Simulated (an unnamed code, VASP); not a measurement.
# PbSe (Clausthalite) in two plane-wave programs, part 2 of 2

One calculation is typed for both programs; each brings its own data sets. How far apart do they land? The cell is taken from a series of runs on this material, whose earlier steps may have relaxed, scaled, displaced or heated it; both programs get it as it stands.

VASP 6.6.1 and the unnamed code.

So far: Set-up; VASP: zone-centre phonons, PBE.

In doubt: the program warns that the response may not be converged on this k-mesh, which bears on the force constants and all frequencies.

## 3. The unnamed code: zone-centre phonons, PBE

Level of this step: the unnamed code beside VASP: Kohn-Sham DFT, plane waves, PBE (unnamed code).

The unnamed code runs on its PAW soft_1 files.

The same cell, functional, mesh and smearing now go to the unnamed code, which takes its cutoff from its data sets.

input.yaml

```yaml
crystal:
  lattice:
    - [0.0, 3.0454341272, 3.0454341272]
    - [3.0454341272, 0.0, 3.0454341272]
    - [3.0454341272, 3.0454341272, 0.0]
  atoms:
    - { symbol: Se, position: [0.5, 0.5, 0.5] }
    - { symbol: Pb, position: [0.0, 0.0, 0.0] }
kpoints:
  mp_grid: { grid: [16, 16, 16] }
hamiltonian:
  xc: pbe
  pseudopotentials: { kind: paw, paw: { folder: soft_1 } }
scf:
  occupations: { method: gaussian, width: 0.02 }
output:
  eigenvalues: true
phonons:
  method: dfpt
  dielectric: true
  rigid_motions: translations
```

The run is started by

```console
> dft run input.yaml --threads 4 --pin off --max-ram 10240MiB --backend cpu --events-out ev --progress --plain --runs-dir out
```

Numbers of over 12 decimals in the logs are rounded to 6 here.

The log of the run:

```text
Engine: dft, x86_64-unknown-linux-gnu
Pseudopotentials: kind: paw
Pseudopotential: Se, paw, valence charge 16, recommended cutoff 420 eV (normal), soft_1/Se.paw
Pseudopotential: Pb, paw, valence charge 14, recommended cutoff 420 eV (normal), soft_1/Pb.paw
Functional definition: PBE
  parameter kappa = 0.804
  parameter beta = 0.066725
  exchange = pbe_x(kappa = kappa, mu = beta*pi^2/3)
  correlation = pbe_c(beta = beta)
Crystal: 2 atoms, lattice volume = 56.491 Å³
Basis set: ecut = 420 eV, 1067 PW (Γ), exchange–correlation on 60×60×60 points (8 copies of the dense FFT grid, shifted against one another)
Bands: 19, of which v1, the nominal top of the filled ones, is band 15 counted from 1 (14 counted from 0)
Symmetry: 48 space group operations
k-points: 349 of 4096 (irreducible under 8 space group operations, time reversal used)
Non-local potential: Se, projectors of the file, l = 0: 2, l = 1: 2, l = 2: 3, l = 3: 1
Non-local potential: Pb, projectors of the file, l = 0: 2, l = 1: 2, l = 2: 2, l = 3: 1
PAW form: soft (Blöchl's): semilocal exchange-correlation on the pseudo side does not see the compensation charge
PAW one-centre angular grid: Se, 590 points (default); XC on 64 Gauss nodes
PAW one-centre angular grid: Pb, 590 points (default); XC on 64 Gauss nodes
Initial density: superposition of atomic densities (chi_scale 0.1, normalization cell, long waves kept (reshape's long-wave potential 0.00 eV rms))
Initial wavefunctions: pseudopotential atomic-orbital guess
Functional: x = pbe(κ = 0.804, μ = 0.219515), c = pbe(β = 0.066725)
SCF iter   1: F=—  HF=-17379.101247 eV  |F-HF|=—  |Δ(HF+E_count)|=         —  Δρ=2.11e-2  dr2=3.90e-1  ethr=3.10e-3  ⟨swp⟩=7.1  Hψ=34917  notcnv=0
preconditioner: auto → none  [insulator: Δε(μ)=0.391 eV  Ē_g=15.300 eV  σ=0.020 eV  W_gap=1.00  n_scr=14 (ndim 8)  ℏωp=22.1 eV  f_vac=0.000  D(μ)=0.00/eV (n_scr^D=0)  ε∞_Penn≈3.1]
SCF iter   2: F=—  HF=-17379.034391 eV  |F-HF|=—  |Δ(HF+E_count)|=   6.69e-2  Δρ=1.07e-2  dr2=9.82e-2  ethr=1.30e-3  ⟨swp⟩=2.0  Hψ=10797  notcnv=0
SCF iter   3: F=—  HF=-17379.016552 eV  |F-HF|=—  |Δ(HF+E_count)|=   1.78e-2  Δρ=1.48e-3  dr2=1.06e-3  ethr=3.27e-4  ⟨swp⟩=2.7  Hψ=9768  notcnv=0
SCF iter   4: F=—  HF=-17379.015831 eV  |F-HF|=—  |Δ(HF+E_count)|=   7.21e-4  Δρ=3.88e-4  dr2=2.58e-5  ethr=3.54e-6  ⟨swp⟩=2.0  Hψ=15290  notcnv=0
SCF iter   5: F=—  HF=-17379.015893 eV  |F-HF|=—  |Δ(HF+E_count)|=   6.18e-5  Δρ=1.03e-4  dr2=3.21e-6  ethr=8.60e-8  ⟨swp⟩=2.0  Hψ=11866  notcnv=0
SCF iter   6: F=—  HF=-17379.015895 eV  |F-HF|=—  |Δ(HF+E_count)|=   2.29e-6  Δρ=2.68e-5  dr2=1.42e-7  ethr=1.07e-8  ⟨swp⟩=2.0  Hψ=11866  notcnv=0
SCF iter   7: F=—  HF=-17379.015896 eV  |F-HF|=—  |Δ(HF+E_count)|=   6.05e-7  Δρ=3.97e-6  dr2=5.43e-9  ethr=4.72e-10  ⟨swp⟩=2.0  Hψ=10121  notcnv=0
SCF iter   8: F=—  HF=-17379.015896 eV  |F-HF|=—  |Δ(HF+E_count)|=   5.98e-9  Δρ=5.29e-7  dr2=1.57e-10  ethr=1.81e-11  ⟨swp⟩=2.0  Hψ=11866  notcnv=0
SCF iter   9: F=-17379.015896 eV  HF=-17379.015896 eV  |F-HF|=3.64e-12  |Δ(HF+E_count)|=  3.64e-12  Δρ=7.40e-8  dr2=1.56e-12  ethr=1.00e-12  ⟨swp⟩=6.1  Hψ=31247  notcnv=0
SCF 1 converged in 9 iterations: F = -17379.015896 eV  dr2 = 1.56e-12
  greatest PAW one-centre occupation: 1.000 electrons in one spin orbital (limit 2), on the Se atom at site 0 (counted from 0), in its partial waves of l = 2
NSCF: frozen V_eff on 13 k-points
DFPT response loops at Γ: preconditioner auto → Resta (q_TF=auto, 2.455 Å⁻¹)  ε∞=15.7 (no band partly filled); β = 1.00, the filter's whole step (`scf.mixing.beta` (0.50) is not read by the response loops at its default; to damp them type it under 1.00, their step now; it binds the ground state too); Broyden in place of MSR1
── the response to a field inside a basis, on 18×18×18 k-points: an SCF that follows is theirs, and a resumed run solves both again ──
Bands: 16, of which v1, the nominal top of the filled ones, is band 15 counted from 1 (14 counted from 0)
k-points: 570
Initial density: handed on by an earlier stage of this run
Initial wavefunctions: pseudopotential atomic-orbital guess (no wavefunctions were taken with the density)
Eigensolver: Dense (570 Hₖ)
SCF iter   1: F=—  HF=-17379.011853 eV  |F-HF|=—  |Δ(HF+E_count)|=         —  Δρ=1.07e-4  dr2=1.43e-6  ethr=1.00e-1
preconditioner: auto → none  [insulator: Δε(μ)=0.272 eV  Ē_g=13.399 eV  σ=0.020 eV  W_gap=1.00  n_scr=14 (ndim 8)  ℏωp=22.1 eV  f_vac=0.019  D(μ)=0.00/eV (n_scr^D=0)  ε∞_Penn≈3.7]
SCF iter   2: F=—  HF=-17379.011853 eV  |F-HF|=—  |Δ(HF+E_count)|=   9.43e-7  Δρ=5.26e-5  dr2=3.67e-7  ethr=4.77e-9
SCF iter   3: F=-17379.011854 eV  HF=-17379.011854 eV  |F-HF|=3.22e-9  |Δ(HF+E_count)|=   5.31e-7  Δρ=1.16e-5  dr2=3.70e-8  ethr=1.22e-9
SCF 1 converged in 3 iterations: F = -17379.011854 eV  dr2 = 3.70e-8
DFPT response loops at Γ: preconditioner auto → Resta (q_TF=auto, 2.455 Å⁻¹)  ε∞=14.8 (no band partly filled); β = 1.00, the filter's whole step (`scf.mixing.beta` (0.50) is not read by the response loops at its default; to damp them type it under 1.00, their step now; it binds the ground state too); Broyden in place of MSR1
WARN: field response: ε∞ stands inside a basis, on 18×18×18 points; the force constants stand on the 16×16×16 k-mesh, whose period is 11.30 times the interband length at k = (0.0000, 0.0000, -0.5000), direct gap 0.243 eV, under 14: take them and everything formed from them as unconverged, and compare with a denser kpoints.mp_grid
SCF converged after 9 iterations
Free energy (F): -17379.015896 eV
Harris-Foulkes:  -17379.015896 eV  (|F-HF|=3.64e-12)
Internal energy: -17379.015896 eV  (E = F + TS)
E sigma→0 (E₀):  -17379.015896 eV
Fermi energy:    9.337773 eV
--- Per-component energies (eV) ---
  E_band       = -421.420527
  E_kinetic    = 403.452480
  E_local      = -3694.796415  (includes V_loc(G=0)·N_el)
  E_nonlocal   = -49.236566
  E_hartree    = 1801.505902
  E_xc         = -292.292839
  E_vxc        = -229.916912  (∫ρ·V_xc dr)
  E_paw        = -12520.893441  (= ΣΔE_a)
  E_vpaw       = -453.934464  (= ΣTr[D̂ρ^β])
  E_aug_tail   = -0.000394  (compensation charges beyond the density's cutoff)
  E_ewald      = -3026.754622
  E_smearing   = -0.000000  (= −TS)
  E_closure    = 0.000000  (closes the sum)
  Σ components = -17379.015896   (vs F -17379.015896, Δ=0.00e0)
--- Band table (eV; the first three rows and the last of 349) ---
  k-point 0: bands = [... 11 lower, 2.9217, 7.2555, 7.2555, 7.2555, 13.9510, 13.9510, 13.9510, 15.6934]
  k-point 1: bands = [... 11 lower, 2.8096, 7.2660, 7.2660, 7.3368, 13.5965, 13.7430, 13.7430, 15.6254]
  k-point 2: bands = [... 11 lower, 2.5053, 7.2976, 7.2976, 7.5502, 12.8654, 13.2552, 13.2552, 15.5150]
  k-point 348: bands = [... 11 lower, 1.1295, 4.8599, 4.8599, 8.3797, 11.0835, 14.1603, 14.1603, 16.9663]
--- Phonons (Γ-DFPT): 2 representative perturbations + reference, on 349 of 4096 k-points (Σ response iterations 7) ---
  k mesh reduced under 8 symmetry operations, with k and −k counted as one. Each operation leaves every solved perturbation unchanged. A smaller set is not considered because the run solves the response to a homogeneous field
  ASR residual: 1.348e-4 → 0.000e0 eV/Å²; symmetrization residual: 1.070e-5 eV/Å²
  ASR residual per site (eV/Å²): 8.19e-5 1.35e-4
  Γ frequencies (cm⁻¹): 0.00 0.00 0.00 62.84 62.84 62.84
  ε∞ (high-frequency dielectric tensor):
       22.991620    -0.000000     0.000000
       -0.000000    22.991620    -0.000000
        0.000000    -0.000000    22.991620
  ε⁰ (static dielectric tensor: ions relaxed, cell fixed):
      113.271413     0.000000    -0.000000
        0.000000   113.271413     0.000000
       -0.000000     0.000000   113.271413
  ε⁰ − ε∞ (ionic part):
       90.279793     0.000000    -0.000000
        0.000000    90.279793     0.000000
       -0.000000     0.000000    90.279793
  softest optical mode at Γ: 62.84 cm⁻¹; the repairs (sum rule, projections) moved no ω² at Γ by more than (0.71 cm⁻¹)²
  Born effective charges Z* (e; rows j = field, columns β = displacement):
    site 0:
        -4.83768   -0.00000    0.00000
         0.00000   -4.83768   -0.00000
         0.00000   -0.00000   -4.83768
    site 1:
         4.83768    0.00000   -0.00000
        -0.00000    4.83768    0.00000
        -0.00000    0.00000    4.83768
  Z* charge neutrality: 1.674e-3 e pre-enforcement
  solved inside a basis spanned on kpoints, on 18×18×18 k-points transformed towards the longest dipole: ε∞ is read to err by 7.6e-2, Z* by 1.8e-2 e (field_mesh: kpoints solves on kpoints); Z* is corrected for what the basis lacks
  optical modes at Γ without the LO–TO term, one row a degenerate level:
      ω (cm⁻¹)  modes    IR ((D/Å)²/amu)
         62.84      3            28.3286
  optical modes at Γ + LO–TO along q̂ = [1.0000, 0.0000, 0.0000]:
      ω (cm⁻¹)  modes    IR ((D/Å)²/amu)
         62.84      2            18.8858
        139.48      1             9.4429
  optical modes at Γ + LO–TO along q̂ = [0.0000, 1.0000, 0.0000]:
      ω (cm⁻¹)  modes    IR ((D/Å)²/amu)
         62.84      2            18.8858
        139.48      1             9.4429
  optical modes at Γ + LO–TO along q̂ = [0.0000, 0.0000, 1.0000]:
      ω (cm⁻¹)  modes    IR ((D/Å)²/amu)
         62.84      2            18.8858
        139.48      1             9.4429
```

Wall time 3.8 min (4 threads of Intel Xeon at 2.50GHz (Skylake/Cascade Lake), shared host); peak memory 2 GiB.

## 4. Differences

Known differences besides the potentials themselves: VASP's response is taken on the typed mesh, the unnamed code refines its own for the field response alone; the data sets hold 30 valence electrons in the unnamed code (on its PAW soft_1 files) and 20 in VASP; the cutoff is 420 eV in the unnamed code and 500 eV in VASP. Total energies have different zeros and are not compared.

Compared:

```csv
quantity,unnamed code,VASP,difference
ε∞ xx,22.99,24.82,-7.36 %
ε∞ yy,22.99,24.82,-7.36 %
ε∞ zz,22.99,24.82,-7.36 %
Born charge of Se1 (mean of the diagonal) (e),-4.84,-4.74,-0.10
Born charge of Pb2 (mean of the diagonal) (e),4.84,4.74,+0.10
optical mode 1 to 3 (cm⁻¹),62.8,63.7,-1.29 %
```

Modes are paired by rising frequency, not by their patterns, so a pair may set unlike modes beside each other; they are those without the splitting of longitudinal modes.

## 5. Summary of results

| Quantity | Value |
| --- | --- |
| difference in ε∞ xx (zone-centre phonons, PBE) | -7.4 % |

What this shows: The difference in ε∞ xx is -7.4 % (zone-centre phonons, PBE), beyond the 5 % picked in this series as the mark of a large difference. The data sets hold unlike numbers of valence electrons (30 in the unnamed code and 20 in VASP), so part of the differences may come from the potentials. What causes the difference of the zone-centre phonons, PBE pair stays open here. Such differences can come from data sets, numerical settings and the points named under the comparisons, not from the functional's error against experiment.

## Correction: too coarse a k mesh for the dielectric tensor

This part doesn't show the input or log of the run discussed here.

The dielectric tensor of VASP's phonon run of PbSe at PBE comes from a 16×16×16 mesh. It converges far more slowly with the k mesh than the energy does, because the transitions with the least energy weigh most and often lie in a small part of the zone. Only denser meshes can show how much.

The rerun has a denser mesh (without the modes, to save time). Changes to INCAR:

```diff
-IBRION = 8
-KPAR = 2
```

KPOINTS:

```
Automatic mesh
0
Gamma
48 48 48
0 0 0
```

The runs side by side:

| run | k mesh | ε∞ xx | Born charge xx of the first Se (e) | Born charge xx of the first Pb (e) |
| --- | --- | --- | --- | --- |
| first run | 16×16×16 | 24.819 | -4.739 | 4.739 |
| the same again | 16×16×16 | 24.819 | -4.739 | 4.739 |
| test | 24×24×24 | 23.409 | -4.822 | 4.822 |
| test | 32×32×32 | 23.152 | -4.834 | 4.834 |
| rerun | 48×48×48 | 23.077 | -4.836 | 4.836 |

The last two rows agree within 0.075 in ε∞ and 0.003 e, so these results are converged in this setting to about that. The first run was on 2 MPI ranks of Intel Xeon Platinum 8488C (Sapphire Rapids), shared host. The new runs used another build of VASP 6.6.1, and the rerun was on 8 MPI ranks of AMD EPYC (Zen 4) in a virtual machine, shared host.

ε∞ xx goes from 24.819 to 23.077 (-7.0 %), the Born charge xx of the first Se goes from -4.739 to -4.836 e (+2.0 %) and the Born charge xx of the first Pb goes from 4.739 to 4.836 e (+2.0 %). The new values replace the first ones. The other numbers above are still those of the first settings.

Beside the unnamed code, whose run is unchanged and keeps its own mesh (differences are the unnamed code less VASP):

| quantity | unnamed code | VASP, first | VASP, rerun | difference, first | difference, rerun |
| --- | --- | --- | --- | --- | --- |
| ε∞ xx | 22.992 | 24.819 | 23.077 | -1.827 | -0.085 |
| mean Born charge of the first Se (e) | -4.838 | -4.739 | -4.836 | -0.098 | -0.001 |
| mean Born charge of the first Pb (e) | 4.838 | 4.739 | 4.836 | +0.098 | +0.001 |

The rerun lies closer to the unnamed code in every row, so VASP's set-up was at least part of the first difference there.

[Lines on the potential files, build, host, timing and source positions are cut from VASP's logs without a mark.]

[Logs are printed without paths, hosts, clocks, repeated set-up lines and the standing remarks that a program may print on its own settings, such as how far it seeks lower states.]

[Hosts, paths, dates, database ids (printed as entryN), source tags and the programs' standing remarks are cut or masked in the printed files.]

[VASP runs that did not converge can be left out without a line of their own.]
